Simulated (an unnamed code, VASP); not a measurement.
# Te2Pt in two plane-wave programs

Wanted: the spread between two codes on one cell, functional and k mesh. The cell is taken from a series of runs on this material, whose earlier steps may have relaxed, scaled, displaced or heated it; both programs get it as it stands.

Method: plane waves, with VASP 6.6.1 beside it; PBE, in the unnamed code.

## 1. The structure

The cell holds 3 atoms: 1 Pt and 2 Te. Cell: a = 3.865 Å, b = 3.865 Å, c = 31.000 Å, α = 90.0°, β = 90.0°, γ = 120.0°. Vacuum lies along c.

## 2. The unnamed code: zone-centre phonons, PBE

The unnamed code runs on its PAW soft_1 files.

Second derivatives magnify differences that forces hide, and they need a tight electronic threshold.

File input.yaml:

```yaml
crystal:
  lattice:
    - [3.8645415981, 0.0, 0.0]
    - [-1.9322707991, 3.346791198, 0.0]
    - [0.0, 0.0, 31.0]
  atoms:
    - { symbol: Pt, position: [0.3333333333, 0.6666666667, 0.3225806452] }
    - { symbol: Te, position: [0.6666666667, 0.3333333333, 0.373073888] }
    - { symbol: Te, position: [0.6666666667, 0.3333333333, 0.2720874024] }
  periodic: [true, true, false]
kpoints:
  mp_grid: { grid: [12, 12, 1] }
hamiltonian:
  xc: pbe
  pseudopotentials: { kind: paw, paw: { folder: soft_1 } }
scf:
  occupations: { method: methfessel_paxton, width: 0.2 }
output:
  eigenvalues: true
phonons:
  method: dfpt
```

Command:

```bash
$ dft run input.yaml --threads 4 --pin off --max-ram 16384MiB --backend cpu --events-out ev --progress --plain --runs-dir out
```

Numbers of over 12 decimals in the logs are rounded to 6 here.

Output:

```text
Warning: crystal.symmetry: narrowed to the stabiliser of the run's FFT grids — unitary ops 12 → 6. A phonons.method: dfpt run fills in the rows of the dynamical matrix that it does not solve by its symmetry operations, which is exact only for operations that map its FFT grids onto themselves: filled in by any other, the frequencies could depend on the order in which like atoms are typed, or, by more than the grids' own error, on where the crystal sits among the grids' points. Excluded: 6 operations. The run can therefore solve more perturbations, solve them on more k-points, or both, and cost more. [rest of the remark cut]
Engine: dft, aarch64-unknown-linux-gnu
Pseudopotentials: kind: paw
Pseudopotential: Pt, paw, valence charge 18, recommended cutoff 420 eV (normal), soft_1/Pt.paw
Pseudopotential: Te, paw, valence charge 16, recommended cutoff 420 eV (normal), soft_1/Te.paw
Functional definition: PBE
  parameter kappa = 0.804
  parameter beta = 0.066725
  exchange = pbe_x(kappa = kappa, mu = beta*pi^2/3)
  correlation = pbe_c(beta = beta)
Crystal: 3 atoms, lattice volume = 400.948 Å³
Basis set: ecut = 420 eV, 7879 PW (Γ), exchange–correlation on 54×54×432 points (8 copies of the dense FFT grid, shifted against one another)
Bands: 30, of which v1, the nominal top of the filled ones, is band 25 counted from 1 (24 counted from 0)
Symmetry: 12 space group operations
k-points: 43 of 144 (irreducible under 2 space group operations, time reversal used)
Non-local potential: Pt, projectors of the file, l = 0: 3, l = 1: 2, l = 2: 2, l = 3: 1
Non-local potential: Te, projectors of the file, l = 0: 2, l = 1: 2, l = 2: 2, l = 3: 1
PAW form: soft (Blöchl's): semilocal exchange-correlation on the pseudo side does not see the compensation charge
PAW one-centre angular grid: Pt, 590 points (default); XC on 64 Gauss nodes
PAW one-centre angular grid: Te, 590 points (default); XC on 64 Gauss nodes
Initial density: superposition of atomic densities (neutral atoms: chi_scale 0, normalization atom)
Initial wavefunctions: pseudopotential atomic-orbital guess
Functional: x = pbe(κ = 0.804, μ = 0.219515), c = pbe(β = 0.066725)
iter 1 solved again at ethr=2.59e-3 eV; its pass at ethr=3.10e-3 eV (dr2=1.30e0 eV) is discarded
SCF iter   1: F=—  HF=-26485.302055 eV  |F-HF|=—  |Δ(HF+E_count)|=         —  Δρ=1.98e-2  dr2=1.31e0  ethr=2.59e-3  ⟨swp⟩=1.6  Hψ=10624  notcnv=0
preconditioner: auto → LDOS  [metal: Δε(μ)=0.084 eV  Ē_g=8.053 eV  σ=0.200 eV  W_gap=0.35  n_scr=48 (ndim 8)  ℏωp=8.7 eV  f_vac=0.764  D(μ)=2.51/eV (n_scr^D=10)  β→1.0]
SCF iter   2: F=—  HF=-26485.073165 eV  |F-HF|=—  |Δ(HF+E_count)|=   2.29e-1  S|Δr|=    0.00e0  Δρ=7.09e-3  dr2=2.48e-1  ethr=2.59e-3  ⟨swp⟩=4.1  Hψ=3348  notcnv=0
SCF iter   3: F=—  HF=-26485.011350 eV  |F-HF|=—  |Δ(HF+E_count)|=   6.18e-2  S|Δr|=    0.00e0  Δρ=3.01e-3  dr2=4.59e-2  ethr=4.96e-4  ⟨swp⟩=3.0  Hψ=3336  notcnv=0  defer=2
SCF iter   4: F=—  HF=-26485.001098 eV  |F-HF|=—  |Δ(HF+E_count)|=   1.03e-2  S|Δr|=    0.00e0  Δρ=9.42e-4  dr2=4.57e-3  ethr=9.18e-5  ⟨swp⟩=3.0  Hψ=2662  notcnv=0  defer=2
SCF iter   5: F=—  HF=-26485.000676 eV  |F-HF|=—  |Δ(HF+E_count)|=   4.22e-4  S|Δr|=    0.00e0  Δρ=2.35e-4  dr2=3.17e-4  ethr=9.13e-6  ⟨swp⟩=2.9  Hψ=2626  notcnv=0  defer=2
SCF iter   6: F=—  HF=-26485.000870 eV  |F-HF|=—  |Δ(HF+E_count)|=   1.94e-4  S|Δr|=    0.00e0  Δρ=6.20e-5  dr2=2.46e-5  ethr=6.33e-7  ⟨swp⟩=3.1  Hψ=2197  notcnv=0  defer=2
SCF iter   7: F=—  HF=-26485.000876 eV  |F-HF|=—  |Δ(HF+E_count)|=   6.69e-6  S|Δr|=    0.00e0  Δρ=1.18e-5  dr2=7.35e-7  ethr=4.93e-8  ⟨swp⟩=3.6  Hψ=2703  notcnv=0  defer=2
SCF iter   8: F=—  HF=-26485.000973 eV  |F-HF|=—  |Δ(HF+E_count)|=   9.70e-5  S|Δr|=    0.00e0  Δρ=3.36e-6  dr2=7.82e-8  ethr=1.47e-9  ⟨swp⟩=3.4  Hψ=2811  notcnv=0  defer=2
SCF iter   9: F=—  HF=-26485.000974 eV  |F-HF|=—  |Δ(HF+E_count)|=   1.26e-7  S|Δr|=    0.00e0  Δρ=7.79e-7  dr2=3.91e-9  ethr=1.56e-10  ⟨swp⟩=3.6  Hψ=2898  notcnv=0  defer=2
SCF iter  10: F=—  HF=-26485.000974 eV  |F-HF|=—  |Δ(HF+E_count)|=   7.99e-9  S|Δr|=    0.00e0  Δρ=2.48e-7  dr2=4.63e-10  ethr=7.82e-12  ⟨swp⟩=3.1  Hψ=2641  notcnv=0  defer=2
SCF iter  11: F=—  HF=-26485.000974 eV  |F-HF|=—  |Δ(HF+E_count)|=   1.06e-9  S|Δr|=    0.00e0  Δρ=5.56e-8  dr2=1.67e-11  ethr=1.00e-12  ⟨swp⟩=3.2  Hψ=2590  notcnv=0  defer=2
SCF iter  12: F=-26485.000974 eV  HF=-26485.000974 eV  |F-HF|=9.82e-11  |Δ(HF+E_count)|=  3.97e-10  S|Δr|=    0.00e0  Δρ=2.39e-8  dr2=8.11e-12  ethr=1.00e-12  ⟨swp⟩=15.7  Hψ=9557  notcnv=0
SCF 1 converged in 12 iterations: F = -26485.000974 eV  dr2 = 8.11e-12
  greatest PAW one-centre occupation: 1.000 electrons in one spin orbital (limit 2), on the Pt atom at site 0 (counted from 0), in its partial waves of l = 0
DFPT response loops at Γ: preconditioner auto → none (partly filled bands, converged f_vac=0.766); β = 0.50; Broyden in place of MSR1
SCF converged after 12 iterations
Stability not checked: this state was not tested for a lower state beside it, because cold or Methfessel-Paxton smearing, or corrected tetrahedra, fill the levels in a way that the test cannot read (fill_not_monotonic; see scf.lower_state_search)
Free energy (F): -26485.000974 eV
Harris-Foulkes:  -26485.000974 eV  (|F-HF|=9.82e-11)
Internal energy: -26484.997311 eV  (E = F + TS)
E sigma→0 (E₀):  -26485.000058 eV
Entropy (-TS):   -0.003663 eV (-1.221 meV/atom)
Fermi energy:    -4.097586 eV
Step filling:    the computed levels leave a gap of 0.0403 eV = 0.2 smearing widths at the electron count; against every level under it full and every level over it empty, smearing changes F+E_penalty+E_count by -0.753 meV and its σ→0 estimate by +0.163 meV
--- Per-component energies (eV) ---
  E_band       = -1586.354862
  E_kinetic    = 941.206340
  E_local      = -113640.409314  (includes V_loc(G=0)·N_el)
  E_nonlocal   = 333.943086
  E_hartree    = 56179.927298
  E_xc         = -476.819929
  E_vxc        = -474.496076  (∫ρ·V_xc dr)
  E_paw        = -18824.700540  (= ΣΔE_a)
  E_vpaw       = -1106.454233  (= ΣTr[D̂ρ^β])
  E_aug_tail   = 0.001264  (compensation charges beyond the density's cutoff)
  E_ewald      = 49001.854484
  E_smearing   = -0.003663  (= −TS)
  E_closure    = -0.000000  (closes the sum)
  Σ components = -26485.000974   (vs F -26485.000974, Δ=0.00e0)
--- Band table (eV; the first three rows and the last of 43) ---
  k-point 0: bands = [... 21 lower, -6.8413, -5.4768, -3.1580, -3.1580, -3.1380, -3.1380, -1.4378 (-1.4378°), -0.4295, ... 1 higher]
  k-point 1: bands = [... 21 lower, -6.8958, -5.3851, -3.6614, -3.5031, -3.3556, -3.1067, -1.0199 (-1.0200°), -0.2861, ... 1 higher]
  k-point 2: bands = [... 21 lower, -7.0688, -5.2849, -4.4782, -4.0935, -3.8428, -3.0284, -0.5389 (-0.5393°), -0.0011, ... 1 higher]
  k-point 42: bands = [... 21 lower, -7.5054, -6.7831, -6.7116, -5.3766, -3.9972, -2.8571, -0.9142, 0.6354, ... 1 higher]
  ° read free of the cell's end (the report's vacuum.weakly_bound_levels)
--- Phonons (Γ-DFPT): 6 representative perturbations + reference, on 43 of 144 k-points (Σ response iterations 32) ---
  ASR residual: 7.865e-5 → 0.000e0 eV/Å²; symmetrization residual: 2.568e-4 eV/Å²
  The last average, over the group as it would stand without the narrowing to the FFT grids, took up to 4.087e-6 eV/Å² of the zone centre's force constants
  ASR residual per site (eV/Å²): 7.87e-5 5.00e-5 4.37e-5
  Γ frequencies (cm⁻¹): 0.00 0.00 0.00 89.82 89.82 112.16 119.30 119.30 154.91
  non-analytic LO–TO correction: not included (Born effective charges unavailable; polar crystals: no LO–TO splitting at Γ)
```

The job ended after 2.7 min (4 threads of Arm Neoverse V1, shared host; peak memory 1.9 GiB).

The column dr2 measures how far the density is from self-consistency, as an energy; F and HF (Harris–Foulkes) agree once it is small.

[end of part 1 of 2]

[Lines on the potential files, build, host, timing and source positions are cut from VASP's logs without a mark.]

[Logs are printed without paths, hosts, clocks, repeated set-up lines and the standing remarks that a program may print on its own settings, such as how far it seeks lower states.]

[Hosts, paths, dates, database ids (printed as entryN), source tags and the programs' standing remarks are cut or masked in the printed files.]

[VASP runs that did not converge can be left out without a line of their own.]
